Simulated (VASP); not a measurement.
## Ba2BiSb2: Sb into a neighbouring Sb vacancy

Aim: the barrier for one hop in Ba2BiSb2: Sb into a neighbouring Sb vacancy. The start is a cell from a database of measured crystal structures.

Method: LDA; plane waves and PAW (Bi, Ba_sv, Sb), in VASP 6.6.1.

Most raw output is cut from this account.

### Step 1. The host crystal

Symmetry: Immm, No. 71, orthorhombic system. The conventional cell has a = 4.803 Å, b = 7.688 Å, c = 9.900 Å, α = 90.00°, β = 90.00°, γ = 90.00°. Nearest to Bi lie 4 Sb at 3.32 Å and 4 Ba at 3.67 Å. Nearest to Ba lie 6 Sb at 3.59 to 3.60 Å and 2 Bi at 3.67 Å. Nearest to Sb lie 1 Sb at 3.10 Å and 2 Bi at 3.32 Å and 6 Ba at 3.59 to 3.60 Å. Farther neighbours are not listed.

Coordinates:

```
Bi Ba Sb
1.0
    -2.40130    3.84390    4.95000
     2.40130   -3.84390    4.95000
     2.40130    3.84390   -4.95000
Bi Ba Sb
1 2 2
Cartesian
  0.0000 0.0000 0.0000
  2.4013 0.0000 2.7699
  0.0000 3.8439 2.1801
  2.4013 2.2940 0.0000
  0.0000 1.5499 4.9500
```

### Step 2. Relax the host

First cell and atoms are relaxed at a raised cutoff, so that later runs start from this functional's own cell.

The input, INCAR:

```
SYSTEM = Ba2BiSb2
PREC = Accurate
ENCUT = 350
EDIFF = 1E-06
NELM = 120
ISMEAR = 1
SIGMA = 0.15
LREAL = .FALSE.
ALGO = Normal
GGA = CA
NBANDS = 23
LORBIT = 11
LWAVE = .FALSE.
LCHARG = .FALSE.
KPAR = 3
LASPH = .TRUE.
IBRION = 2
NSW = 40
ISIF = 3
EDIFFG = -0.02
POTIM = 0.4
```

The input, POSCAR:

```
Ba2BiSb2
1.0
   -2.4013000000      3.8439000000      4.9500000000
    2.4013000000     -3.8439000000      4.9500000000
    2.4013000000      3.8439000000     -4.9500000000
Bi Ba Sb
1 2 2
Direct
    0.0000000000      0.0000000000      0.0000000000
    0.2797900000      0.7797900000      0.5000000000
    0.7202100000      0.2202100000      0.5000000000
    0.2984000000      0.5000000000      0.7984000000
    0.7016000000      0.5000000000      0.2016000000
```

The input, KPOINTS:

```
Automatic mesh
0
Gamma
6 6 6
0 0 0
```

Potentials, in the order of the species: Bi, Ba_sv and Sb (LDA family, release 64).

Run with:

```console
> mpirun -np 3 vasp_std
```

Elapsed: 98 s, on 3 MPI ranks of Intel Xeon 6975P-C (Granite Rapids), shared host; peak memory 0.89 GiB.

This run has no spin polarisation. Its electron count is odd, so without a moment it is a metal by construction. The k-mesh is coarse for a metal. Harder data sets than Ba_sv exist (the GW ones), and pressures, volumes and forces can shift noticeably with them. The data set Bi keeps the semicore shell frozen, which is cheaper and a little less accurate. The run keeps the 8 symmetry operations of its start, so it cannot find a distortion of lower symmetry.

Relaxation path:

| step | energy less that of the first step (eV) | largest force (eV/Å) | pressure (GPa) | volume (Å³) |
| --- | --- | --- | --- | --- |
| 1 | 0.0000 | 0.0060 | -1.93 | 182.76 |
| 2 | -0.0662 | 0.0227 | 0.06 | 173.60 |
| 3 | -0.0663 | 0.0233 | 0.12 | 173.38 |
| 4 | -0.0690 | 0.0219 | 0.05 | 173.63 |
| 5 | -0.0699 | 0.0216 | 0.00 | 173.83 |
| 6 | -0.0699 | 0.0214 | 0.00 | 173.88 |
| 7 | -0.0699 | 0.0214 | -0.01 | 173.89 |
| 8 | -0.0700 | 0.0164 | 0.00 | 173.86 |

| conventional cell, symmetrised | before | after | change |
| --- | --- | --- | --- |
| a (Å) | 4.803 | 4.716 | -1.8 % |
| b (Å) | 7.688 | 7.455 | -3.0 % |
| c (Å) | 9.900 | 9.891 | -0.1 % |
| volume (Å³/atom) | 36.55 | 34.77 | -4.9 % |

The relaxed structure:

```xyz
5
Lattice="-2.3580 3.7273 4.9454 2.3580 -3.7273 4.9454 2.3580 3.7273 -4.9454" Properties=species:S:1:pos:R:3 pbc="T T T"
Bi    0.0000    0.0000    0.0000
Ba    2.3580    0.0000    2.7694
Ba    0.0000    3.7273    2.1760
Sb    2.3580    2.2214    0.0000
Sb    0.0000    1.5059    4.9454
```

Numbers from this step:

```yaml
electronic_cycles: 48
electrons: 35
free_energy_toten: -23.12 eV
energy_at_zero_smearing: -23.12 eV
fermi_energy: 4.802 eV
labelled_metallic_from_the_levels_on_this_mesh: yes
```

The run ended after 8 ionic steps, 0.070 eV below its first step, once forces and stress met EDIFFG = -0.02.

### Step 3. Relax the start

System of this step: Ba8Bi4Sb7. The cell holds 19 atoms: 4 Bi, 8 Ba and 7 Sb. Its edges and angles: a = 9.891 Å, b = 8.821 Å, c = 13.253 Å, α = 106.6°, β = 138.3°, γ = 90.0°. It derives from Ba2BiSb2. Nearest the centre at fractional (0.500, 0.000, 0.500): Sb17 at 1.52 Å, Ba7 at 3.22 Å, Ba6 at 3.22 Å, Ba9 at 3.25 Å, Ba12 at 3.25 Å, Bi1 at 4.39 Å, Bi4 at 4.41 Å, Ba5 at 4.64 Å.

A path needs two true minima; the start is relaxed with symmetry off.

The input, INCAR:

```
SYSTEM = Ba8Bi4Sb7
PREC = Normal
ENCUT = 280
EDIFF = 1E-05
NELM = 120
ISMEAR = 1
SIGMA = 0.15
LREAL = Auto
ALGO = Fast
GGA = CA
NBANDS = 86
LORBIT = 11
LWAVE = .FALSE.
LCHARG = .FALSE.
KPAR = 3
LASPH = .TRUE.
IBRION = 2
NSW = 60
ISIF = 2
EDIFFG = -0.05
POTIM = 0.4
MAXMIX = 40
ISYM = 0
```

The input, POSCAR:

```
Ba8Bi4Sb7
1.0
    0.0000000000      0.0000000000      9.8907943628
    4.7160678658     -7.4546261792      0.0000000000
    4.7160678658      7.4546261792     -9.8907943628
Bi Ba Sb
4 8 7
Direct
    0.0025031101     -0.0003693784      0.0018349391
   -0.0006461336     -0.0039777169      0.4984512603
    0.5003781743      0.4980818985     -0.0003590211
    0.5017673073      0.5005855547      0.5006618086
    0.5272449724      0.2486569504      0.2482198796
    0.5307316911      0.2512165146      0.7513230850
    0.0280134647      0.7486870433      0.2479970228
    0.0331871863      0.7476796882      0.7511515292
    0.4613638265      0.7467852372      0.2417172078
    0.4698308393      0.7488181918      0.7493913742
    0.9722354425      0.2559824066      0.2529989686
    0.9765398245      0.2534639954      0.7551990335
    0.3960340751      0.1021247434      0.8956954476
    0.8961993447      0.6028814240      0.3975808853
    0.8973773525      0.6021184131      0.8975760625
    0.6002302762      0.8991508868      0.1012540396
    0.6041070656      0.8990596954      0.6034582839
    0.0992363765      0.3962797026      0.1002503294
    0.1032794006      0.4022980902      0.6014302727
```

The input, KPOINTS:

```
Automatic mesh
0
Gamma
3 3 3
0 0 0
```

Run with:

```console
> mpirun -np 3 vasp_std
```

It took 5.7 min on 3 MPI ranks; peak memory 1.1 GiB; 15 min of CPU time.

Step by step:

| step | energy less that of the first step (eV) | largest force (eV/Å) |
| --- | --- | --- |
| 1 | 0.0000 | 0.2284 |
| 2 | -0.0112 | 0.1956 |
| 3 | -0.0331 | 0.1721 |
| 4 | -0.0248 | 0.2035 |
| 5 | -0.0383 | 0.1638 |
| 6 | -0.0429 | 0.1395 |
| 7 | -0.0510 | 0.0758 |
| 8 | -0.0513 | 0.0708 |
| 9 | -0.0557 | 0.0545 |
| 10 | -0.0573 | 0.0444 |

The atoms that moved most (Å):

| atom | dx | dy | dz | length |
| --- | --- | --- | --- | --- |
| Sb17 | -0.020 | -0.189 | -0.014 | 0.190 |
| Bi2 | 0.029 | -0.085 | -0.004 | 0.090 |
| Sb18 | 0.007 | 0.082 | 0.014 | 0.083 |
| Ba9 | 0.019 | 0.075 | 0.010 | 0.078 |
| Ba8 | 0.011 | -0.029 | -0.045 | 0.055 |
| Ba11 | -0.049 | 0.020 | -0.006 | 0.053 |
| Bi4 | 0.037 | -0.034 | -0.014 | 0.052 |
| Ba7 | -0.024 | 0.038 | 0.007 | 0.046 |

The relaxed structure:

```xyz
19
Lattice="0.0000 0.0000 9.8908 4.7161 -7.4546 0.0000 4.7161 7.4546 -9.8908" Properties=species:S:1:pos:R:3 pbc="T T T"
Bi   -0.0247    0.0167    0.0046
Bi    2.3612    3.6600   -4.9404
Bi    2.3555   -3.7183    4.9472
Bi    4.7586   -0.0335   -0.0026
Ba    2.3618   -0.0039    2.7895
Ba    4.7469    3.7652   -2.1753
Ba    4.6760   -3.6946   -2.1686
Ba    7.0792   -0.0031   -7.1462
Ba    4.6807   -3.6905    2.1826
Ba    7.0679   -0.0007   -2.7427
Ba    2.3515   -0.0024    7.1074
Ba    4.7488    3.7660    2.1763
Sb    4.7162    5.9448   -4.9457
Sb    4.7223   -1.5106    4.9526
Sb    7.0653    2.2020    0.0062
Sb    4.6992   -5.9458    4.9437
Sb    7.0657   -2.3922   -0.0072
Sb    2.3491   -2.1253    0.0040
Sb    4.7282    1.5024   -4.9480
```

Numbers from this step:

- electronic cycles: 93
- electrons: 135
- free energy (TOTEN): -86.1849 eV
- energy at zero smearing: -86.1811 eV
- Fermi energy: 4.459 eV

The run ended after 10 ionic steps, 0.057 eV below its first step, once the forces on the free atoms met EDIFFG = -0.05.

### Step 4. Relax the end

The end state is relaxed in the same way, so that both ends share their errors.

INCAR is that of step 3.

The input, POSCAR:

```
Ba8Bi4Sb7
1.0
    0.0000000000      0.0000000000      9.8907943628
    4.7160678658     -7.4546261792      0.0000000000
    4.7160678658      7.4546261792     -9.8907943628
Bi Ba Sb
4 8 7
Direct
   -0.0023524061      0.0016325900     -0.0017176756
   -0.0015054105     -0.0002512166      0.5004806547
    0.4969758408      0.4973841821     -0.0020803530
    0.4981842415      0.4994805120      0.5015182252
    0.5315805625      0.2488966059      0.2521822086
    0.5298023043      0.2472716436      0.7492898369
    0.0284401699      0.7523627291      0.2514365507
    0.0307364226      0.7503647877      0.7491686763
    0.4658061845      0.7525982820      0.2482228802
    0.4714912631      0.7509621256      0.7527858656
    0.9715426647      0.2494000620      0.2505954903
    0.9720103271      0.2515139308      0.7522020555
    0.3953121090      0.0990387501      0.8998635215
    0.8958642496      0.6006655651      0.3987464224
    0.9005721363      0.6025832010      0.8988282020
    0.6040997694      0.8978322191      0.1016351674
    0.3955713166      1.1029905424      0.3986333935
    0.1031801057      0.4028633476      0.1045724407
    0.1027760568      0.3995588135      0.6010529550
```

KPOINTS is that of step 3.

Run with:

```console
> mpirun -np 3 vasp_std
```

The job ended after 5.6 min (3 MPI ranks; peak memory 1.1 GiB).

Step by step:

| step | energy less that of the first step (eV) | largest force (eV/Å) |
| --- | --- | --- |
| 1 | 0.0000 | 0.2220 |
| 2 | -0.0111 | 0.2009 |
| 3 | -0.0331 | 0.1544 |
| 4 | -0.0275 | 0.2128 |
| 5 | -0.0386 | 0.1304 |
| 6 | -0.0436 | 0.1065 |
| 7 | -0.0494 | 0.0922 |
| 8 | -0.0522 | 0.0851 |
| 9 | -0.0529 | 0.0711 |
| 10 | -0.0567 | 0.0429 |

The atoms that moved most (Å):

| atom | dx | dy | dz | length |
| --- | --- | --- | --- | --- |
| Sb17 | -0.001 | 0.147 | 0.020 | 0.148 |
| Sb15 | 0.006 | -0.082 | -0.029 | 0.087 |
| Ba6 | 0.055 | -0.040 | -0.012 | 0.069 |
| Bi2 | 0.005 | 0.057 | 0.014 | 0.059 |
| Ba7 | -0.041 | -0.025 | 0.020 | 0.052 |
| Sb13 | 0.018 | -0.026 | 0.040 | 0.051 |
| Bi4 | -0.038 | 0.016 | 0.025 | 0.048 |
| Sb16 | 0.009 | -0.014 | -0.037 | 0.040 |

Final coordinates:

```xyz
19
Lattice="0.0000 0.0000 9.8908 4.7161 -7.4546 0.0000 4.7161 7.4546 -9.8908" Properties=species:S:1:pos:R:3 pbc="T T T"
Bi    0.0121   -0.0291   -0.0122
Bi    2.3642    3.7895   -4.9514
Bi    2.3670   -3.7376    4.9360
Bi    4.6832    0.0316   -0.0075
Ba    2.3578   -0.0049    2.7440
Ba    4.7552    3.7021   -2.1828
Ba    4.6931   -3.7590   -2.1853
Ba    7.0763    0.0085   -7.1121
Ba    4.6886   -3.7565    2.1701
Ba    7.0725    0.0092   -2.8044
Ba    2.3588   -0.0023    7.1340
Ba    4.7555    3.7032    2.1635
Sb    4.7284    5.9441   -4.9504
Sb    4.7127   -1.5033    4.9407
Sb    7.0872    2.1266   -0.0119
Sb    4.7223   -5.9494    4.9330
Sb    7.0808   -5.1037   -0.0101
Sb    2.3655   -2.2020   -0.0037
Sb    4.7187    1.5167   -4.9608
```

This step gave:

```yaml
electronic_cycles: 99
free_energy_toten: -86.1841 eV
energy_at_zero_smearing: -86.1802 eV
fermi_energy: 4.467 eV
```

The run ended after 10 ionic steps, 0.057 eV below its first step, once the forces on the free atoms met EDIFFG = -0.05.

### Step 5. Nudged elastic band

Images on a straight line between the ends relax across the path, while springs keep them spaced along it.

The input, INCAR:

```
SYSTEM = Ba8Bi4Sb7
PREC = Normal
ENCUT = 280
EDIFF = 1E-05
NELM = 120
ISMEAR = 1
SIGMA = 0.15
LREAL = Auto
ALGO = Fast
GGA = CA
NBANDS = 86
LWAVE = .FALSE.
LCHARG = .FALSE.
LASPH = .TRUE.
IMAGES = 3
SPRING = -5
IBRION = 3
POTIM = 0.15
NSW = 60
EDIFFG = -0.05
ISYM = 0
ISIF = 0
SMASS = 1
```

The input, POSCAR:

```
Ba8Bi4Sb7
1.0
    0.0000000000      0.0000000000      9.8907943628
    4.7160678658     -7.4546261792      0.0000000000
    4.7160678658      7.4546261792     -9.8907943628
Bi Ba Sb
4 8 7
Direct
    0.9989670754      0.9962588875      0.9984990274
    0.9963223632      0.0048534564      0.4958189852
    0.5005086687      0.4991251545      0.0003279579
    0.5020042588      0.5067616353      0.5022667197
    0.5321610375      0.2506587591      0.2501315828
    0.5358799512      0.2507318815      0.7558161349
    0.0286909452      0.7435606419      0.2479434828
    0.0278164777      0.7507432495      0.7503311227
    0.4693907278      0.7437813517      0.2487201466
    0.4719950059      0.7493888808      0.7492974166
    0.9677386369      0.2494657296      0.2491477861
    0.9760953482      0.2508812180      0.7560664741
    0.3987179520      0.1012861516      0.8987480519
    0.9000658371      0.6019840137      0.3993382046
    0.8973902691      0.6013699896      0.8967616204
    0.5992348644      0.8970086266      0.0994050630
    0.5879315448      0.9095569140      0.5886554182
    0.1069074784      0.3915962277      0.1065039331
    0.1017951543      0.4005105718      0.6020532805
```

KPOINTS is that of step 4.

The input, 00/POSCAR:

```
Ba8Bi4Sb7
1.0
    0.0000000000      0.0000000000      9.8907943628
    4.7160678658     -7.4546261792      0.0000000000
    4.7160678658      7.4546261792     -9.8907943628
Bi Ba Sb
4 8 7
Direct
    0.9989670754      0.9962588875      0.9984990274
    0.9963223632      0.0048534564      0.4958189852
    0.5005086687      0.4991251545      0.0003279579
    0.5020042588      0.5067616353      0.5022667197
    0.5321610375      0.2506587591      0.2501315828
    0.5358799512      0.2507318815      0.7558161349
    0.0286909452      0.7435606419      0.2479434828
    0.0278164777      0.7507432495      0.7503311227
    0.4693907278      0.7437813517      0.2487201466
    0.4719950059      0.7493888808      0.7492974166
    0.9677386369      0.2494657296      0.2491477861
    0.9760953482      0.2508812180      0.7560664741
    0.3987179520      0.1012861516      0.8987480519
    0.9000658371      0.6019840137      0.3993382046
    0.8973902691      0.6013699896      0.8967616204
    0.5992348644      0.8970086266      0.0994050630
    0.5879315448      0.9095569140      0.5886554182
    0.1069074784      0.3915962277      0.1065039331
    0.1017951543      0.4005105718      0.6020532805
```

The input, 01/POSCAR:

```
Ba8Bi4Sb7
1.0
    0.0000000000      0.0000000000      9.8907943628
    4.7160678658     -7.4546261792      0.0000000000
    4.7160678658      7.4546261792     -9.8907943628
Bi Ba Sb
4 8 7
Direct
    0.9987495560      0.9980013677      0.9987068468
    0.9982954084      0.0027602574      0.4980703549
    0.5002090644      0.4997524742      0.0003111421
    0.5009737837      0.5036705464      0.5013603416
    0.5308902598      0.2505688402      0.2500105023
    0.5348538452      0.2520098370      0.7549773718
    0.0276441154      0.7450941044      0.2473190850
    0.0287980478      0.7504728449      0.7504485085
    0.4681778231      0.7450976060      0.2478224665
    0.4707234945      0.7493450295      0.7495844854
    0.9686034650      0.2496588723      0.2493418935
    0.9748943614      0.2521095134      0.7551892065
    0.3989089483      0.1016207516      0.8990582749
    0.8996324583      0.6016048856      0.3992063024
    0.8962484855      0.6032141043      0.8960770319
    0.5995157161      0.8976824917      0.0999577592
    0.5427916346      0.9554261734      0.5435903132
    0.1058620054      0.3933193202      0.1056540587
    0.1014597014      0.4000206537      0.6020424907
```

The input, 02/POSCAR:

```
Ba8Bi4Sb7
1.0
    0.0000000000      0.0000000000      9.8907943628
    4.7160678658     -7.4546261792      0.0000000000
    4.7160678658      7.4546261792     -9.8907943628
Bi Ba Sb
4 8 7
Direct
    0.9985320367      0.9997438478      0.9989146662
    1.0002684536      0.0006670584      0.5003217246
    0.4999094600      0.5003797938      0.0002943263
    0.4999433086      0.5005794576      0.5004539636
    0.5296194822      0.2504789212      0.2498894218
    0.5338277391      0.2532877925      0.7541386087
    0.0265972856      0.7466275669      0.2466946872
    0.0297796180      0.7502024403      0.7505658942
    0.4669649184      0.7464138603      0.2469247864
    0.4694519830      0.7493011782      0.7498715541
    0.9694682932      0.2498520150      0.2495360008
    0.9736933746      0.2533378088      0.7543119389
    0.3990999445      0.1019553516      0.8993684979
    0.8991990796      0.6012257576      0.3990744002
    0.8951067019      0.6050582190      0.8953924434
    0.5997965677      0.8983563568      0.1005104553
    0.4976517245      1.0012954328      0.4985252082
    0.1048165325      0.3950424128      0.1048041842
    0.1011242484      0.3995307355      0.6020317010
```

The input, 03/POSCAR:

```
Ba8Bi4Sb7
1.0
    0.0000000000      0.0000000000      9.8907943628
    4.7160678658     -7.4546261792      0.0000000000
    4.7160678658      7.4546261792     -9.8907943628
Bi Ba Sb
4 8 7
Direct
    0.9983145174      1.0014863280      0.9991224856
    1.0022414988     -0.0014261406      0.5025730944
    0.4996098557      0.5010071134      0.0002775105
    0.4989128335      0.4974883687      0.4995475856
    0.5283487045      0.2503890022      0.2497683412
    0.5328016330      0.2545657480      0.7532998457
    0.0255504559      0.7481610294      0.2460702894
    0.0307611882      0.7499320357      0.7506832800
    0.4657520137      0.7477301146      0.2460271062
    0.4681804716      0.7492573268      0.7501586228
    0.9703331213      0.2500451578      0.2497301082
    0.9724923878      0.2545661043      0.7534346713
    0.3992909408      0.1022899516      0.8996787209
    0.8987657008      0.6008466295      0.3989424981
    0.8939649183      0.6069023338      0.8947078548
    0.6000774194      0.8990302219      0.1010631514
    0.4525118144      1.0471646921      0.4534601032
    0.1037710596      0.3967655053      0.1039543098
    0.1007887955      0.3990408174      0.6020209112
```

The input, 04/POSCAR:

```
Ba8Bi4Sb7
1.0
    0.0000000000      0.0000000000      9.8907943628
    4.7160678658     -7.4546261792      0.0000000000
    4.7160678658      7.4546261792     -9.8907943628
Bi Ba Sb
4 8 7
Direct
    0.9980969980      1.0032288082      0.9993303050
    1.0042145440     -0.0035193396      0.5048244641
    0.4993102514      0.5016344331      0.0002606947
    0.4978823584      0.4943972798      0.4986412075
    0.5270779268      0.2502990833      0.2496472607
    0.5317755270      0.2558437035      0.7524610826
    0.0245036261      0.7496944919      0.2454458916
    0.0317427583      0.7496616311      0.7508006658
    0.4645391090      0.7490463689      0.2451294261
    0.4669089602      0.7492134755      0.7504456916
    0.9711979494      0.2502383005      0.2499242156
    0.9712914010      0.2557943997      0.7525574037
    0.3994819371      0.1026245516      0.8999889439
    0.8983323220      0.6004675014      0.3988105959
    0.8928231347      0.6087464485      0.8940232663
    0.6003582711      0.8997040870      0.1016158476
    0.4073719042      1.0930339515      0.4083949982
    0.1027255866      0.3984885978      0.1031044353
    0.1004533426      0.3985508993      0.6020101215
```

Run with:

```console
> mpirun -np 3 vasp_std
```

Wall time 37 min (3 MPI ranks); peak memory 1 GiB.

The band used up its steps before its forces met the threshold, so no barrier is taken from it.

### Step 6. Outcome

```
result : none
```

In words: The session ends without its result: «nudged elastic band» used up its steps.

### Converging the band

The elastic band in step 5 stopped after 60 ionic steps without meeting its force threshold of 0.05 eV/Å, because NSW = 60 allowed no more. The sign is a missing line: its log doesn't end with «reached required accuracy». So its path isn't yet the one of least energy.

The first run and the new tries:

| run | outcome | wall time |
| --- | --- | --- |
| first run | not converged after 60 ionic steps | 37 min |
| more ionic steps | converged after 61 ionic steps | 18 min |

The first run was on 3 MPI ranks of Intel Xeon 6975P-C (Granite Rapids), shared host. The rerun used another build of VASP 6.6.1, on 15 MPI ranks of AMD EPYC (Zen 3) in a virtual machine, shared host. The input that worked differs from the first in these lines:

```diff
-NSW = 60
+NSW = 300
+KPAR = 5
```

KPAR shares the k points among the ranks. Started by `mpirun -np 15 vasp_std`, it ends with:

```text
DAV:   1    -0.860848653168E+02   -0.32159E-03   -0.10221E-02  2496   0.244E-01    0.213E-02
RMM:   2    -0.860848917806E+02   -0.26464E-04   -0.33955E-04  2407   0.518E-02    0.788E-03
RMM:   3    -0.860848969586E+02   -0.51780E-05   -0.65455E-05  2355   0.197E-02
  61 F= -.86084897E+02 E0= -.86084499E+02  d E =-.347866E-03
damped:  g(F)=  0.435E-03 g(S)=  0.000E+00 dE (1.order)=-0.879E-03
 reached required accuracy - stopping structural energy minimisation
```

The images between the ends now lie at +0.097, +0.271 and +0.085 eV from the start, where the unfinished band had +0.097, +0.271 and +0.085 eV.

[Lines on the potential files, build, host, timing and source positions are cut from VASP's logs without a mark.]

[Logs are printed without paths, hosts, clocks, repeated set-up lines and the standing remarks that a program may print on its own settings, such as how far it seeks lower states.]

[Hosts, paths, dates, database ids (printed as entryN), source tags and the programs' standing remarks are cut or masked in the printed files.]

[Runs that stopped without an error message from VASP are left out.]
